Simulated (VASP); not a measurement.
# MoS2 in VASP: G0W0 quasiparticle levels with PBE

Aim: the G0W0 quasiparticle levels of MoS2 with PBE.

Program: VASP 6.6.1. These are calculated values, not measurements. Logs are shortened: lines on timing, memory, paths and dates and some standing lists are left out, and cuts for length are marked.

## Step 1: The cell of the first run

The cell holds a slab with vacuum, 3 atoms: a = 3.184 Å, b = 3.184 Å, c = 17.335 Å, α = 90.00°, β = 90.00°, γ = 120.00°.

## Step 2: G0W0 quasiparticle levels, PBE

File POSCAR:

```
MoS2
1.0
    3.1841260822      0.0000000000      0.0000000000
   -1.5920630411      2.7575340760      0.0000000000
    0.0000000000      0.0000000000     17.3345999500
Mo S
1 2
Direct
    0.0000000000      0.0000000000      0.0000000000
    0.3333333333      0.6666666667      0.9105070200
    0.3333333333      0.6666666667      0.0894929800
```

File INCAR.step1:

```
PREC     = Accurate       # precision mode
ENCUT    = 500            # plane-wave cutoff, eV
EDIFF    = 1E-8           # SCF threshold, eV
ISMEAR   = 0              # smearing method
SIGMA    = 0.01           # smearing width, eV
LREAL    = F              # projectors in reciprocal space
LASPH    = T              # aspherical terms in the spheres
NELM     = 80             # most SCF steps
ALGO     = Normal         # electronic algorithm
LWAVE    = T              # write WAVECAR
LCHARG   = F              # write CHGCAR
GGA      = PE             # functional
```

File INCAR.step2:

```
PREC     = Accurate       # precision mode
ENCUT    = 500            # plane-wave cutoff, eV
EDIFF    = 1E-8           # SCF threshold, eV
ISMEAR   = 0              # smearing method
SIGMA    = 0.01           # smearing width, eV
LREAL    = F              # projectors in reciprocal space
LASPH    = T              # aspherical terms in the spheres
NELM     = 1              # most SCF steps
ALGO     = Exact          # electronic algorithm
LWAVE    = T              # write WAVECAR
LCHARG   = F              # write CHGCAR
GGA      = PE             # functional
NBANDS   = 467            # bands
LOPTICS  = T              # frequency-dependent dielectric function
ISTART   = 1
```

File INCAR.step3:

```
PREC     = Accurate       # precision mode
ENCUT    = 500            # plane-wave cutoff, eV
EDIFF    = 1E-8           # SCF threshold, eV
ISMEAR   = 0              # smearing method
SIGMA    = 0.01           # smearing width, eV
LREAL    = F              # projectors in reciprocal space
LASPH    = T              # aspherical terms in the spheres
ALGO     = EVGW0          # electronic algorithm
LWAVE    = F              # write WAVECAR
LCHARG   = F              # write CHGCAR
GGA      = PE             # functional
NELMGW   = 1            
NBANDS   = 467            # bands
ENCUTGW  = 120.0          # cutoff of the response function
NOMEGA   = 48             # frequency points
PRECFOCK = Fast         
ISTART   = 1            
NBANDSGW = 21
```

File KPOINTS:

```
Automatic mesh
0
Gamma
  6 6 2
```

Potentials or basis: VASP PAW PBE potentials, release 64 (Mo_sv_GW, S_GW).

Command:

```
> cat potpaw_PBE.64/Mo_sv_GW/POTCAR potpaw_PBE.64/S_GW/POTCAR > POTCAR
> cp INCAR.step1 INCAR
> mpirun -np 1 vasp_std > vasp.out
> cp INCAR.step2 INCAR
> mpirun -np 1 vasp_std > vasp.out
> cp INCAR.step3 INCAR
> mpirun -np 1 vasp_std > vasp.out
```

OUTCAR:

```text
PREC = Accurate
   ENCUT = 500
   EDIFF = 1E-8
   ISMEAR = 0
   LREAL = F
   LASPH = T
   GGA = PE
   NELMGW = 1
   ENCUTGW = 120.0
   PRECFOCK = Fast
   ISTART = 1

 ion  position               nearest neighbor table
   1  0.000  0.000  0.000-   2 2.41   3 2.41   2 2.41   3 2.41   2 2.41   3 2.41
   2  0.333  0.667  0.911-   1 2.41   1 2.41   1 2.41
   3  0.333  0.667  0.089-   1 2.41   1 2.41   1 2.41

  LATTYP: Found a hexagonal cell.
 ALAT       =     3.1841260822
 C/A-ratio  =     5.4440683260

  Lattice vectors:

 A1 = (   3.1841260822,   0.0000000000,   0.0000000000)
 A2 = (  -1.5920630411,   2.7575340760,   0.0000000000)
 A3 = (   0.0000000000,   0.0000000000,  17.3345999500)

Analysis of symmetry for initial positions (statically):
=====================================================================
 Subroutine PRICEL returns:
 Original cell was already a primitive cell.

 Routine SETGRP: Setting up the symmetry group for a
 hexagonal supercell.

 Subroutine GETGRP returns: Found 12 space group operations
 (whereof 12 operations were pure point group operations)
 out of a pool of 24 trial point group operations.

The static configuration has the point symmetry D_3h.

Analysis of symmetry for dynamics (positions and initial velocities):
=====================================================================
 Subroutine PRICEL returns:
 Original cell was already a primitive cell.

 Routine SETGRP: Setting up the symmetry group for a
 hexagonal supercell.

 Subroutine GETGRP returns: Found 12 space group operations
 (whereof 12 operations were pure point group operations)
 out of a pool of 24 trial point group operations.

The dynamic configuration has the point symmetry D_3h.

 Subroutine INISYM returns: Found 12 space group operations
 (whereof 12 operations are pure point group operations),
 and found     1 'primitive' translations

----------------------------------------------------------------------------------------

                                     Primitive cell

  volume of cell :     152.2036

  direct lattice vectors                    reciprocal lattice vectors
     3.184126082  0.000000000  0.000000000     0.314057915  0.181321422  0.000000000
    -1.592063041  2.757534076  0.000000000     0.000000000  0.362642844  0.000000000
     0.000000000  0.000000000 17.334599950     0.000000000  0.000000000  0.057688092

  length of vectors
     3.184126082  3.184126082 17.334599950     0.362642844  0.362642844  0.057688092

  position of ions in fractional coordinates (direct lattice)
     0.000000000  0.000000000  0.000000000
     0.333333333  0.666666667  0.910507020
     0.333333333  0.666666667  0.089492980

  ion indices of the primitive-cell ions
   primitive index   ion index
                 1           1
                 2           2
                 3           3

----------------------------------------------------------------------------------------

 KPOINTS: Automatic mesh

Automatic generation of k-mesh.
 Grid dimensions read from file:
 generate k-points for:    6    6    2

 Generating k-lattice:

  Cartesian coordinates                     Fractional coordinates (reciprocal lattice)
     0.052342986  0.030220237  0.000000000     0.166666667 -0.000000000  0.000000000
     0.000000000  0.060440474  0.000000000     0.000000000  0.166666667  0.000000000
     0.000000000  0.000000000  0.028844046     0.000000000  0.000000000  0.500000000

  Length of vectors
     0.060440474  0.060440474  0.028844046

  Shift w.r.t. Gamma in fractional coordinates (k-lattice)
     0.000000000  0.000000000  0.000000000

 Subroutine IBZKPT returns following result:
 ===========================================

 Found     14 irreducible k-points:

 Following reciprocal coordinates:
            Coordinates               Weight
  0.000000  0.000000  0.000000      1.000000
  0.166667  0.000000  0.000000      6.000000
  0.333333  0.000000  0.000000      6.000000
  0.500000  0.000000  0.000000      3.000000
  0.166667  0.166667  0.000000      6.000000
  0.333333  0.166667  0.000000     12.000000
  0.333333  0.333333  0.000000      2.000000
  0.000000  0.000000  0.500000      1.000000
  0.166667  0.000000  0.500000      6.000000
  0.333333  0.000000  0.500000      6.000000
  0.500000  0.000000  0.500000      3.000000
  0.166667  0.166667  0.500000      6.000000
  0.333333  0.166667  0.500000     12.000000
  0.333333  0.333333  0.500000      2.000000
   k-points           NKPTS =     14   k-points in BZ     NKDIM =     72   number of bands    NBANDS=    467
   number of dos      NEDOS =    301   number of ions     NIONS =      3
   total plane-waves  NPLWV =  72576
   dimension x,y,z NGX =    24 NGY =   24 NGZ =  126
   dimension x,y,z NGXF=    48 NGYF=   48 NGZF=  252
   ions per type =               1   2
   NGX,Y,Z   is equivalent  to a cutoff of  12.53, 12.53, 12.08 a.u.
   NGXF,Y,Z  is equivalent  to a cutoff of  25.06, 25.06, 24.17 a.u.
 SYSTEM =  unknown system
   PREC   = accura    normal or accurate (medium, high low for compatibility)
   ISTART =      1    job   : 0-new  1-cont  2-samecut
   ICHARG =      0    charge: 1-file 2-atom 10-const
   ISPIN  =      1    spin polarized calculation?
   LNONCOLLINEAR =      F non collinear calculations
   LSORBIT =      F    spin-orbit coupling
   LASPH  =      T    aspherical Exc in radial PAW
   ENCUT  =  500.0 eV  36.75 Ry    6.06 a.u.   5.81  5.81 31.60*2*pi/ulx,y,z
   NELM   =     60;   NELMIN=  2; NELMDL=  0     # of ELM steps
   EDIFF  = 0.1E-07   stopping-criterion for ELM
   LREAL  =      F    real-space projection
   EDIFFG = 0.1E-06   stopping-criterion for IOM
   NSW    =      0    number of steps for IOM
   IBRION =     -1    ionic relax: 0-MD 1-quasi-New 2-CG
   NFREE  =      0    steps in history (QN), initial steepest desc. (CG)
   ISIF   =      0    stress and relaxation
   ISYM   =      3    0-nonsym 1-usesym 2-fastsym
   POTIM  = 0.5000    time-step for ionic-motion
   TEBEG  =    0.0;   TEEND  =   0.0 temperature during run
   PSTRESS=    0.0 pullay stress
   NELECT =      26.0000    total number of electrons
   NUPDOWN=      -1.0000    fix difference up-down
   EMIN   =  10.00;   EMAX   =-10.00  energy-range for DOS
   EFERMI =   0.00;   METHOD = LEGACY
   ISMEAR =     0;   SIGMA  =   0.01  broadening in eV -4-tet -1-fermi 0-gaus
   EFERMI_NEDOS =   21; number of points for ismear=-14 and -15
   IALGO  =     38    algorithm
   IMIX   =      4    mixing-type and parameters
     AMIX     =   0.40;   BMIX     =  1.00
     AMIX_MAG =   1.60;   BMIX_MAG =  1.00
  volume/ion in A,a.u.               =      50.73       342.37
  Fermi-wavevector in a.u.,A,eV,Ry     =   0.908359  1.716550 11.226391  0.825116
  Thomas-Fermi vector in A             =   2.032276
   LORBIT       =      0    0 simple, 1 ext, 2 COOP (PROOUT), +10 PAW based schemes
   GGA     = PE    functional components
   LHFCALC =     T    Hartree Fock is set to
   PRECFOCK=fast      Normal, Fast or Accurate (Low or Medium for compatibility)
   ENCUT4O =  -1.0   cutoff for four orbital integrals eV
   NKREDX  =     1    reduce k-point grid by
   NKREDY  =     1    reduce k-point grid by
   NKREDZ  =     1    reduce k-point grid by
   AEXX    =    1.0000 exact exchange contribution
   HFSCREEN=    0.0000 screening length (either q_TF or 0.3 A-1)
   HFSCREENC=   0.0000 screening length for correlation (either q_TF or 0.3 A-1)
   ENCUTFOCK=  -1.0 apply spherical cutoff to Coloumb kernel
   IVDW    =     0    specifies the selected vdW correction
   LEPSILON=     F    determine dielectric tensor
   LRPA    =     F    only Hartree local field effects (RPA)
   LRPAFORCE           =     F    calculate RPA forces
   ENCUTGW             = 120.0    cutoff for response function in eV
   ENCUTGWSOFT         =  96.0    soft cutoff for Coulomb kernel in GW response function in eV
   ENCUTLF             =  -1.0    cutoff for local field effects
   NELMGW              =     1    number of iterations in solving QP/BSE equation
   NELMHF              =     1    number of iterations in the inner HF iteration
   NKREDLFX            =     1    NKREDLFY  =   1   NKREDLFZ  =   1
 non-spin polarized calculation
 Gauss-broadening in eV      SIGMA  =   0.01
  energy-cutoff  :      500.00
  volume of cell :      152.20
 maximum number of plane-waves:      3876
 NGX is ok and might be reduce to    24
  NGX = 14; NGY = 14; NGZ = 80
   NGX = 11   NGY = 11   NGZ = 63
 maximum number of plane-waves:       466
 NGX is ok and might be reduce to    14

 QP shifts <psi_nk| G(iteration)W_0 |psi_nk>: iteration 1
 for sc-GW calculations column KS-energies equals QP-energies in previous step
 and V_xc(KS)=  KS-energies - (<T + V_ion + V_H > + <T+V_H+V_ion>^1  + <V_x>^1)

 k-point   1 :       0.0000    0.0000    0.0000
  band No.  KS-energies  QP-energies   sigma(KS)   V_xc(KS)     V^pw_x(r,r')   Z            occupation Imag(sigma)

      1     -62.3400     -63.2379     -24.8658     -23.4097     -39.1982       0.6166       2.0000       2.2434
      2     -36.4779     -37.1975     -23.3696     -22.2842     -32.6710       0.6629       2.0000       1.5987
      3     -36.2725     -36.9445     -23.5292     -22.5109     -32.6243       0.6600       2.0000       1.3190
      4     -36.2725     -36.9445     -23.5292     -22.5109     -32.6243       0.6600       2.0000       1.3190
      5     -15.5766     -16.3248     -14.5998     -13.5250     -21.7001       0.6961       2.0000       1.7509
      6     -14.2352     -15.0544     -14.9619     -13.7919     -21.4828       0.7002       2.0000       1.5470
[... 13 lines left out ...]
     20       4.7198       5.1443      -8.7342      -9.2402      -5.0262       0.8389       0.0000      -0.2349
     21       5.3863       5.1791      -3.4118      -3.1827      -1.4966       0.9048       0.0000      -0.1470

 k-point   2 :       0.1667    0.0000    0.0000
  band No.  KS-energies  QP-energies   sigma(KS)   V_xc(KS)     V^pw_x(r,r')   Z            occupation Imag(sigma)

      1     -62.3306     -63.2318     -24.8752     -23.4171     -39.1971       0.6180       2.0000       2.2398
      2     -36.4594     -37.1811     -23.3924     -22.3053     -32.6745       0.6639       2.0000       1.5704
      3     -36.3674     -37.0348     -23.4345     -22.4205     -32.6264       0.6582       2.0000       1.4052
      4     -36.2940     -36.9657     -23.5097     -22.4922     -32.6267       0.6601       2.0000       1.3356
      5     -15.1839     -15.9436     -14.7585     -13.6665     -21.6730       0.6957       2.0000       1.6560
      6     -14.0788     -14.8873     -15.0342     -13.8819     -21.5115       0.7016       2.0000       1.5147
[... 13 lines left out ...]
     20       5.7483       5.5280      -3.5852      -3.3416      -1.5890       0.9041       0.0000      -0.1699
     21       6.4300       7.0465      -9.9038     -10.6533      -5.6233       0.8226       0.0000      -0.3452
[... 258 lines left out ...]
      5     -13.7394     -14.5101     -15.4313     -14.3320     -21.7144       0.7011       2.0000       1.3556
      6     -13.5000     -14.2583     -15.3619     -14.2836     -21.6812       0.7033       2.0000       1.3978
[... 13 lines left out ...]
     20       7.1507       7.5167      -6.2355      -6.6660      -2.9382       0.8500       0.0000      -0.3192
     21       7.9644       8.4520      -7.9745      -8.5565      -4.1557       0.8378       0.0000      -0.4049

 k-point  14 :       0.3333    0.3333    0.5000
  band No.  KS-energies  QP-energies   sigma(KS)   V_xc(KS)     V^pw_x(r,r')   Z            occupation Imag(sigma)

      1     -62.2979     -63.2133     -24.9074     -23.4434     -39.1932       0.6252       2.0000       2.2282
      2     -36.5531     -37.2133     -23.2504     -22.2515     -32.6006       0.6609       2.0000       1.5634
      3     -36.5089     -37.1741     -23.3063     -22.2947     -32.6685       0.6575       2.0000       1.5263
      4     -36.3935     -37.1214     -23.4731     -22.3800     -32.6813       0.6659       2.0000       1.4719
      5     -13.4556     -14.2243     -15.5887     -14.4975     -21.7501       0.7044       2.0000       1.3000
      6     -13.3613     -14.1094     -15.4522     -14.3894     -21.7338       0.7039       2.0000       1.3689
[... 13 lines left out ...]
     20       8.1164       8.6140      -7.2767      -7.8766      -3.3353       0.8293       0.0000      -0.3935
     21       8.9360       9.6609      -8.8440      -9.7196      -4.5340       0.8280       0.0000      -0.5328
```

It took 4.1 h on 1 thread of Intel Xeon 8259CL, shared host; peak memory 4.7 GiB.

What came out:

```
Quasiparticle gap                                   : 2.82 eV
Least direct quasiparticle gap                      : 2.82 eV
Band gap of the starting levels on the mesh         : 1.59 eV
Least direct gap of the starting levels on the mesh : 1.66 eV
```

Caveat: the k points lie up to 0.38 Å⁻¹ apart; screening cutoff and mesh are small and nothing is extrapolated, so the quasiparticle values aren't converged; there is no dipole correction, which matters where the two faces differ.

Follow-up:

There is a warning in the output of the VASP run above:

```
Automatic setting of frequency mesh for GW failed. Frequency mesh
properly not suitable for determining QP energies. Consider
increasing number of kpoints.
```

The frequency grid, with NOMEGA = 48 and OMEGAMAX left to VASP, is too coarse for a Kohn–Sham gap of 1.59 eV. By default VASP stretches the grid to reach the deepest valence level, and Mo_sv_GW holds deep semicore states, so few points are left for the transitions near the gap. The warning speaks of k-points, but it appears when OMEGAMAX/NOMEGA is more than about half the Kohn–Sham gap, and a denser frequency grid ends it on the same k mesh.

The run was repeated with these lines in the INCAR, and nothing else changed:

```
NOMEGA = 96
OMEGAMAX = 30
```

The warning no longer appears. A third run, with NOMEGA = 192, tests whether that is enough.

|  | first run | second run | third run |
| --- | --- | --- | --- |
| quasiparticle gap (eV) | 2.82 | 2.61 | 2.59 |

The coarse grid made the gap 0.21 eV wider than the second run's. Refining further moves it by only 0.02 eV, so about 2.59 eV is the value to keep from these settings. The k mesh, the bands and the response cutoff are unchanged, so this says nothing about their convergence.

All runs used VASP 6.6.1, the later ones in a build with local bug fixes that don't change this comparison. The second took 74 min on one core of an Intel Xeon 6975P-C, on a shared host.
